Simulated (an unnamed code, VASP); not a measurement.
## Se (Selenium): VASP beside the unnamed code

Aim: how closely do two programs agree when they are given the same cell, functional and k mesh? The cell is taken from a series of runs on this material, whose earlier steps may have relaxed, scaled, displaced or heated it; both programs get it as it stands.

Calculated with the unnamed code; plane waves, with VASP 6.6.1 beside it; HSE06 form with 35 % exact exchange, screening 0.2078 1/A.

### 1. Set-up

Symmetry: P3_121, No. 152, trigonal system. Conventional cell: a = 4.366 Å, b = 4.366 Å, c = 4.954 Å, α = 90.00°, β = 90.00°, γ = 120.00°. Nearest to Se lie 2 Se at 2.37 Å.

Coordinates:

```
Se
1.0
     4.36620    0.00000    0.00000
    -2.18310    3.78124    0.00000
     0.00000    0.00000    4.95360
Se
3
Direct
  0.22540 0.00000 0.33333
  0.00000 0.22540 0.66667
  0.77460 0.77460 0.00000
```

### 2. VASP: G0W0 gap, HSE06 form with 35 % exact exchange, screening 0.2078 1/A

Quasiparticle shifts depend on high empty states and on the cores, so they are the hardest test of two PAW sets.

Lines of VASP's logs that name or quote its potential files are left out.

The run reads the wave functions of an earlier VASP run, which isn't shown here.

The input, INCAR:

```
SYSTEM = Se
PREC = Accurate
ENCUT = 300
ISMEAR = 0
SIGMA = 0.01
LREAL = .FALSE.
LHFCALC = .TRUE.
AEXX = 0.25
GGA = PE
HFSCREEN = 0.2
LASPH = .TRUE.
NBANDS = 352
PRECFOCK = Fast
ALGO = EVGW0
NELMGW = 1
ENCUTGW = 150
NOMEGA = 64
NBANDSGW = 32
LWAVE = .FALSE.
LCHARG = .FALSE.
```

The input, POSCAR:

```
Se
1.0
    4.3662000000      0.0000000000      0.0000000000
   -2.1831000000      3.7812401180      0.0000000000
    0.0000000000      0.0000000000      4.9536000000
Se
3
Direct
    0.2254000000      0.0000000000      0.3333333333
    0.0000000000      0.2254000000      0.6666666667
    0.7746000000      0.7746000000      0.0000000000
```

The input, KPOINTS:

```
Automatic mesh
0
Gamma
6 6 4
0 0 0
```

PAW data sets: Se_GW (PBE family, release 64).

The run is started by

```bash
mpirun -np 16 vasp_std
```

Numbers of over 12 decimals in the logs are rounded to 6 here.

Log:

```text
[banner, memory and clock lines left out]
running   16 mpi-ranks, on    1 nodes
 distrk:  each k-point on   16 cores,    1 groups
 distr:  one band on    1 cores,   16 groups

 POSCAR found type information on POSCAR Se
 POSCAR found :  1 types and       3 ions
|                                                                             |
|           W    W    AA    RRRRR   N    N  II  N    N   GGGG   !!!           |
|           W    W   A  A   R    R  NN   N  II  NN   N  G    G  !!!           |
|           W    W  A    A  R    R  N N  N  II  N N  N  G       !!!           |
|           W WW W  AAAAAA  RRRRR   N  N N  II  N  N N  G  GGG   !            |
|           WW  WW  A    A  R   R   N   NN  II  N   NN  G    G                |
|           W    W  A    A  R    R  N    N  II  N    N   GGGG   !!!           |
|                                                                             |
|     For optimal performance we recommend to set                             |
|       NCORE = 2 up to number-of-cores-per-socket                            |
|     NCORE specifies how many cores store one orbital (NPAR=cpu/NCORE).      |
|     This setting can greatly improve the performance of VASP for DFT.       |
|     The default, NCORE=1 might be grossly inefficient on modern             |
|     multi-core architectures or massively parallel machines. Do your [...]  |
|     Unfortunately you need to use the default for GW and RPA                |
|     calculations (for HF NCORE is supported but not extensively tested      |
|     yet).                                                                   |
|                                                                             |

|                                                                             |
|           W    W    AA    RRRRR   N    N  II  N    N   GGGG   !!!           |
|           W    W   A  A   R    R  NN   N  II  NN   N  G    G  !!!           |
|           W    W  A    A  R    R  N N  N  II  N N  N  G       !!!           |
|           W WW W  AAAAAA  RRRRR   N  N N  II  N  N N  G  GGG   !            |
|           WW  WW  A    A  R   R   N   NN  II  N   NN  G    G                |
|           W    W  A    A  R    R  N    N  II  N    N   GGGG   !!!           |
|                                                                             |
|     The default for ENCUTGWSOFT is different in this version of VASP.       |
|     please manually set ENCUTGWSOFT =150 in the INCAR file.                 |
|                                                                             |

 LDA part: xc-table for (Slater+PW92), standard interpolation
 found WAVECAR, reading the header
 POSCAR, INCAR and KPOINTS ok, starting setup
 FFT: planning ... GRIDC
 FFT: planning ... GRID_SOFT
 FFT: planning ... GRID
 reading WAVECAR
 the WAVECAR file was read successfully
 initial charge from wavefunction

 The Fermi energy was updated, please check that it is located mid-gap
 values below the HOMO (VB) or above the LUMO (CB) will cause erroneous energies
 E-fermi :   3.0773

 calculate exact exchange contribution
 the WAVEDER file was read successfully
energies w=
    0.000    0.000    0.544    0.000    1.086    0.000    1.626    0.000
    2.163    0.000    2.695    0.000    3.221    0.000    3.741    0.000
    4.255    0.000    4.762    0.000    5.262    0.000    5.755    0.000
    6.242    0.000    6.721    0.000    7.195    0.000    7.663    0.000
    8.127    0.000    8.586    0.000    9.041    0.000    9.494    0.000
    9.946    0.000   10.397    0.000   10.848    0.000   11.300    0.000
   11.755    0.000   12.213    0.000   12.676    0.000   13.146    0.000
   13.623    0.000   14.109    0.000   14.606    0.000   15.116    0.000
   15.641    0.000   16.182    0.000   16.744    0.000   17.327    0.000
   17.936    0.000   18.574    0.000   19.244    0.000   19.953    0.000
   20.705    0.000   21.506    0.000   22.364    0.000   23.286    0.000
   24.286    0.000   25.373    0.000   26.564    0.000   27.876    0.000
   29.332    0.000   30.961    0.000   32.799    0.000   34.891    0.000
   37.297    0.000   40.097    0.000   43.398    0.000   47.350    0.000
   52.168    0.000   58.171    0.000   65.852    0.000   76.021    0.000
   90.101    0.000  110.850    0.000  144.407    0.000  207.747    0.000
 responsefunction array rank=     368
 LDA part: xc-table for (Slater+PW92), standard interpolation

 allocating   4 responsefunctions rank=   368
 shmem allocating  64 responsefunctions rank=   368
 response function shared by NCSHMEM nodes    1
 Doing            4  frequencies on each core in blocks of           64
NQ=   1    0.0000    0.0000    0.0000,
|.........|.........|.........|.........|.........|.........|.........|.........
 performed       1429000 updates of chi_q(r,r)
 total number of BLAS operations       1409.15 Gflops
NQ=   2    0.1667    0.0000    0.0000,
|.........|.........|.........|.........|.........|.........|.........|.........
 performed       4886000 updates of chi_q(r,r)
 total number of BLAS operations       4701.14 Gflops
NQ=   3    0.3333    0.0000    0.0000,
|.........|.........|.........|.........|.........|.........|.........|.........
 performed       8343000 updates of chi_q(r,r)
 total number of BLAS operations       7860.90 Gflops
NQ=   4    0.5000    0.0000    0.0000,
|.........|.........|.........|.........|.........|.........|.........|.........
 performed      10583000 updates of chi_q(r,r)
 total number of BLAS operations       9789.44 Gflops
NQ=   5    0.1667    0.1667    0.0000,
|.........|.........|.........|.........|.........|.........|.........|.........
 performed      13319000 updates of chi_q(r,r)
 total number of BLAS operations      12334.93 Gflops
NQ=   6    0.3333    0.1667    0.0000,
|.........|.........|.........|.........|.........|.........|.........|.........
 performed      17452000 updates of chi_q(r,r)
 total number of BLAS operations      16134.76 Gflops
NQ=   7    0.3333    0.3333    0.0000,
|.........|.........|.........|.........|.........|.........|.........|.........
 performed      19107000 updates of chi_q(r,r)
 total number of BLAS operations      17524.64 Gflops
NQ=   8    0.0000    0.0000    0.2500,
|.........|.........|.........|.........|.........|.........|.........|.........
 performed      21032000 updates of chi_q(r,r)
 total number of BLAS operations      19433.11 Gflops
NQ=   9    0.1667    0.0000    0.2500,
|.........|.........|.........|.........|.........|.........|.........|.........
 performed      24489000 updates of chi_q(r,r)
 total number of BLAS operations      22782.60 Gflops
NQ=  10    0.0000    0.1667    0.2500,
|.........|.........|.........|.........|.........|.........|.........|.........
 performed      27946000 updates of chi_q(r,r)
 total number of BLAS operations      26132.09 Gflops
NQ=  11    0.3333    0.0000    0.2500,
|.........|.........|.........|.........|.........|.........|.........|.........
 performed      31403000 updates of chi_q(r,r)
 total number of BLAS operations      29329.35 Gflops
NQ=  12    0.0000    0.3333    0.2500,
|.........|.........|.........|.........|.........|.........|.........|.........
 performed      34860000 updates of chi_q(r,r)
 total number of BLAS operations      32526.62 Gflops
NQ=  13    0.5000    0.0000    0.2500,
|.........|.........|.........|.........|.........|.........|.........|.........
 performed      38317000 updates of chi_q(r,r)
 total number of BLAS operations      35761.61 Gflops
NQ=  14    0.1667    0.1667    0.2500,
|.........|.........|.........|.........|.........|.........|.........|.........
 performed      42450000 updates of chi_q(r,r)
 total number of BLAS operations      39651.64 Gflops
NQ=  15    0.3333    0.1667    0.2500,
|.........|.........|.........|.........|.........|.........|.........|.........
 performed      46583000 updates of chi_q(r,r)
 total number of BLAS operations      43496.43 Gflops
NQ=  16   -0.1667    0.5000    0.2500,
|.........|.........|.........|.........|.........|.........|.........|.........
 performed      50716000 updates of chi_q(r,r)
 total number of BLAS operations      47341.23 Gflops
NQ=  17    0.3333    0.3333    0.2500,
|.........|.........|.........|.........|.........|.........|.........|.........
 performed      52911000 updates of chi_q(r,r)
 total number of BLAS operations      49289.04 Gflops
NQ=  18    0.0000    0.0000    0.5000,
|.........|.........|.........|.........|.........|.........|.........|.........
 performed      54340000 updates of chi_q(r,r)
 total number of BLAS operations      50658.33 Gflops
NQ=  19    0.1667    0.0000    0.5000,
|.........|.........|.........|.........|.........|.........|.........|.........
 performed      57797000 updates of chi_q(r,r)
 total number of BLAS operations      53818.09 Gflops
NQ=  20    0.3333    0.0000    0.5000,
|.........|.........|.........|.........|.........|.........|.........|.........
 performed      61254000 updates of chi_q(r,r)
 total number of BLAS operations      57091.03 Gflops
NQ=  21    0.5000    0.0000    0.5000,
|.........|.........|.........|.........|.........|.........|.........|.........
 performed      63494000 updates of chi_q(r,r)
 total number of BLAS operations      59163.26 Gflops
NQ=  22    0.1667    0.1667    0.5000,
|.........|.........|.........|.........|.........|.........|.........|.........
 performed      66230000 updates of chi_q(r,r)
 total number of BLAS operations      61693.84 Gflops
NQ=  23    0.3333    0.1667    0.5000,
|.........|.........|.........|.........|.........|.........|.........|.........
 performed      70363000 updates of chi_q(r,r)
 total number of BLAS operations      65561.22 Gflops
NQ=  24    0.3333    0.3333    0.5000,
|.........|.........|.........|.........|.........|.........|.........|.........
 performed      72018000 updates of chi_q(r,r)
 total number of BLAS operations      67220.41 Gflops
 resolving degeneracies of screened two electron integrals

 calculate QP shifts <psi_nk| G(iteration)W_0 |psi_nk>: iteration 1
 entering main loop
```

Hardware: 16 MPI ranks of Intel Xeon Platinum 8488C (Sapphire Rapids), shared host.

From OUTCAR (step 2):

```text
ion  position               nearest neighbor table
   1  0.225  0.000  0.333-   3 2.37   2 2.37
   2  0.000  0.225  0.667-   3 2.37   1 2.37
   3  0.775  0.775  0.000-   2 2.37   1 2.37

  LATTYP: Found a hexagonal cell.
 ALAT       =     4.3662000000
 C/A-ratio  =     1.1345334616

 Subroutine GETGRP returns: Found  6 space group operations
 (whereof  2 operations were pure point group operations)

The static configuration has the point symmetry C_2 .
 The point group associated with its full space group is D_3 .

 Found     24 irreducible k-points:

   k-points           NKPTS =     24   k-points in BZ     NKDIM =    144   number of bands    NBANDS=    352

   dimension x,y,z NGX =    28 NGY =   28 NGZ =   28
   dimension x,y,z NGXF=    56 NGYF=   56 NGZF=   56

   ENCUT  =  300.0 eV  22.05 Ry    4.70 a.u.   6.17  6.17  7.00*2*pi/ulx,y,z

   NELECT =      18.0000    total number of electrons

  energy-cutoff  :      300.00
  volume of cell :       81.78
      direct lattice vectors                 reciprocal lattice vectors
     4.366200000  0.000000000  0.000000000     0.229032110  0.132231751  0.000000000
    -2.183100000  3.781240118  0.000000000     0.000000000  0.264463501  0.000000000
     0.000000000  0.000000000  4.953600000     0.000000000  0.000000000  0.201873385

 k-points in reciprocal lattice and weights: Automatic mesh
   0.00000000  0.00000000  0.00000000       0.007
   0.16666667  0.00000000  0.00000000       0.042
   0.33333333  0.00000000  0.00000000       0.042
   0.50000000  0.00000000  0.00000000       0.021
   0.16666667  0.16666667  0.00000000       0.042
   0.33333333  0.16666667  0.00000000       0.083
   0.33333333  0.33333333  0.00000000       0.014
   0.00000000  0.00000000  0.25000000       0.014
   0.16666667  0.00000000  0.25000000       0.042
[...]
0.33333333  0.16666667  0.50000000       0.083
   0.33333333  0.33333333  0.50000000       0.014

 E-fermi :   3.0773

 QP shifts <psi_nk| G(iteration)W_0 |psi_nk>: iteration 1
 for sc-GW calculations column KS-energies equals QP-energies in previous step
 and V_xc(KS)=  KS-energies - (<T + V_ion + V_H > + <T+V_H+V_ion>^1  + <V_x>^1)
 k-point   1 :       0.0000    0.0000    0.0000
  band No.  KS-energies  QP-energies   sigma(KS)   V_xc(KS)     V^pw_x(r,r')   Z            occupation Imag(sigma)
    ...
      6      -1.8750      -2.0561     -12.3792     -12.1298     -14.5666       0.7259       2.0000       0.1551
      7      -0.2034      -0.3979     -12.4967     -12.2293     -14.7797       0.7276       2.0000       0.1068
      8      -0.2034      -0.3979     -12.4967     -12.2293     -14.7797       0.7276       2.0000       0.1068
      9       1.5689       1.3113     -13.0266     -12.6843     -14.7988       0.7526       2.0000       0.0715
     10       4.9146       4.9710     -11.0784     -11.1533      -7.1485       0.7536       0.0000      -0.0741
     11       4.9146       4.9710     -11.0784     -11.1533      -7.1485       0.7536       0.0000      -0.0741
     12       5.2063       5.2356     -10.6699     -10.7085      -6.7120       0.7572       0.0000      -0.0757
     13       9.2174       9.0276      -8.0524      -7.8144      -3.7694       0.7975       0.0000      -0.1197
    ...

 k-point   2 :       0.1667    0.0000    0.0000
  band No.  KS-energies  QP-energies   sigma(KS)   V_xc(KS)     V^pw_x(r,r')   Z            occupation Imag(sigma)
    ...
      6      -1.6808      -1.8395     -12.6604     -12.4419     -14.8303       0.7265       2.0000       0.1468
      7      -0.1314      -0.3299     -12.6665     -12.3956     -14.7924       0.7327       2.0000       0.0997
      8       0.2809       0.0542     -12.8941     -12.5886     -14.7508       0.7420       2.0000       0.0842
      9       1.3703       1.1154     -12.9370     -12.5973     -14.7012       0.7506       2.0000       0.0729
     10       4.7960       4.8322     -10.6981     -10.7456      -6.9000       0.7617       0.0000      -0.0697
     11       4.9022       4.9478     -10.9231     -10.9832      -7.0780       0.7581       0.0000      -0.0719
     12       5.4863       5.5148     -10.8490     -10.8870      -6.8558       0.7510       0.0000      -0.0810
     13       9.1369       8.8859      -8.1311      -7.8145      -3.7907       0.7930       0.0000      -0.1362
    ...

 k-point   3 :       0.3333    0.0000    0.0000
  band No.  KS-energies  QP-energies   sigma(KS)   V_xc(KS)     V^pw_x(r,r')   Z            occupation Imag(sigma)
    ...
      6      -1.7660      -1.8940     -12.3187     -12.1398     -14.7829       0.7152       2.0000       0.1756
      7      -0.3887      -0.5761     -12.5394     -12.2833     -14.5759       0.7320       2.0000       0.1056
      8       0.2524       0.0183     -12.7916     -12.4777     -14.4892       0.7456       2.0000       0.0800
      9       1.0641       0.8171     -12.8847     -12.5547     -14.6584       0.7485       2.0000       0.0758
     10       4.9019       4.9276     -10.7094     -10.7430      -6.9579       0.7630       0.0000      -0.0696
     11       5.1785       5.2013     -10.7450     -10.7749      -6.9074       0.7599       0.0000      -0.0739
     12       6.4158       6.4160     -11.4341     -11.4344      -7.2934       0.7357       0.0000      -0.1060
     13       8.6121       8.3476      -8.0100      -7.6753      -3.8033       0.7904       0.0000      -0.1137
    ...

 k-point   4 :       0.5000    0.0000    0.0000
  band No.  KS-energies  QP-energies   sigma(KS)   V_xc(KS)     V^pw_x(r,r')   Z            occupation Imag(sigma)
    ...
      6      -1.6240      -1.7570     -12.2697     -12.0833     -14.7674       0.7130       2.0000       0.1682
      7      -1.0032      -1.1530     -12.1970     -11.9892     -14.4447       0.7206       2.0000       0.1391
      8       0.2071      -0.0287     -12.7352     -12.4190     -14.4254       0.7458       2.0000       0.0798
      9       0.9791       0.7350     -12.8954     -12.5692     -14.6505       0.7480       2.0000       0.0763
     10       4.8985       4.9158     -10.6218     -10.6443      -6.9066       0.7658       0.0000      -0.0686
     11       5.3355       5.3566     -10.7600     -10.7880      -6.9116       0.7560       0.0000      -0.0757
     12       7.2520       7.2141     -12.0423     -11.9895      -7.5611       0.7174       0.0000      -0.1619
     13       8.2633       8.0093      -7.9525      -7.6316      -3.8363       0.7916       0.0000      -0.1024
    ...

[... 4 further parts left out ...]
```

The PAW data sets were made with PBE, which is usual practice but a small mismatch for other functionals.

### Correction: the share of exact exchange, and the frequency grid

The two programs did not start from the same functional. The comparison was meant to have 35 % exact exchange, as the headings say and as the unnamed code was given, but the INCAR of VASP's run of step 2 has AEXX = 0.25. That is a valid input, so VASP had no reason to object, and the first comparison says nothing about the programs. The ground state, the empty bands and the GW step all have to be run again with the right share.

The frequency grid is coarse too. With NOMEGA = 64 and the range left to VASP, the grid reaches 208 eV, and near 10 eV its points lie 0.45 eV apart. Unless CSHIFT is set, fewer frequencies also mean a wider broadening of the response, and a wide broadening shifts the quasiparticle levels.

The rerun takes more frequencies, sets the end of the grid's dense part (OMEGAMAX), and fixes CSHIFT so that grid and broadening can be tested one at a time. After a fresh ground state and empty bands, the GW step runs with these changes:

```diff
-AEXX = 0.25
+AEXX = 0.35
-HFSCREEN = 0.2
+HFSCREEN = 0.2078
-NOMEGA = 64
+NOMEGA = 384
+MAXMEM = 1400
+OMEGAMAX = 30
+CSHIFT = 0.2
```

MAXMEM only caps each rank's memory. The series that tests it:

| run | NOMEGA | OMEGAMAX (eV) | CSHIFT (eV) | spacing near 10 eV (eV) | gap (eV) |
| --- | --- | --- | --- | --- | --- |
| first run | 64 | default | default | 0.45 | 2.145 |
| with AEXX mended | 64 | default | default | 0.46 | 2.315 |
| test | 192 | 30 | 0.4 | 0.30 | 2.322 |
| test | 192 | 30 | 0.2 | 0.30 | 2.309 |
| rerun | 384 | 30 | 0.2 | 0.15 | 2.310 |

Doubling the grid from 192 to 384 points moves the gap by 1 meV. Halving the broadening from 0.4 to 0.2 eV moves it by 13 meV. That leaves about 0.02 eV of doubt from the frequency integration. The first run was on 16 MPI ranks of Intel Xeon Platinum 8488C (Sapphire Rapids), shared host. The new runs used another build of VASP 6.6.1, on 32 MPI ranks of AMD EPYC (Zen 4) in a virtual machine, shared host.

The quasiparticle gap on this mesh is 2.31 eV, not 2.15 eV: the first set-up put it 0.16 eV (7 %) too low. The smallest direct gap goes from 2.43 to 2.60 eV. The reruns keep the bands, response cutoff and k mesh of the first, so they say nothing about convergence in those.

(Part 1 of 2 ends here.)

[Lines on the potential files, build, host, timing and source positions are cut from VASP's logs without a mark.]

[Logs are printed without paths, hosts, clocks, repeated set-up lines and the standing remarks that a program may print on its own settings, such as how far it seeks lower states.]

[Hosts, paths, dates, database ids (printed as entryN), source tags and the programs' standing remarks are cut or masked in the printed files.]

[VASP runs that did not converge can be left out without a line of their own.]
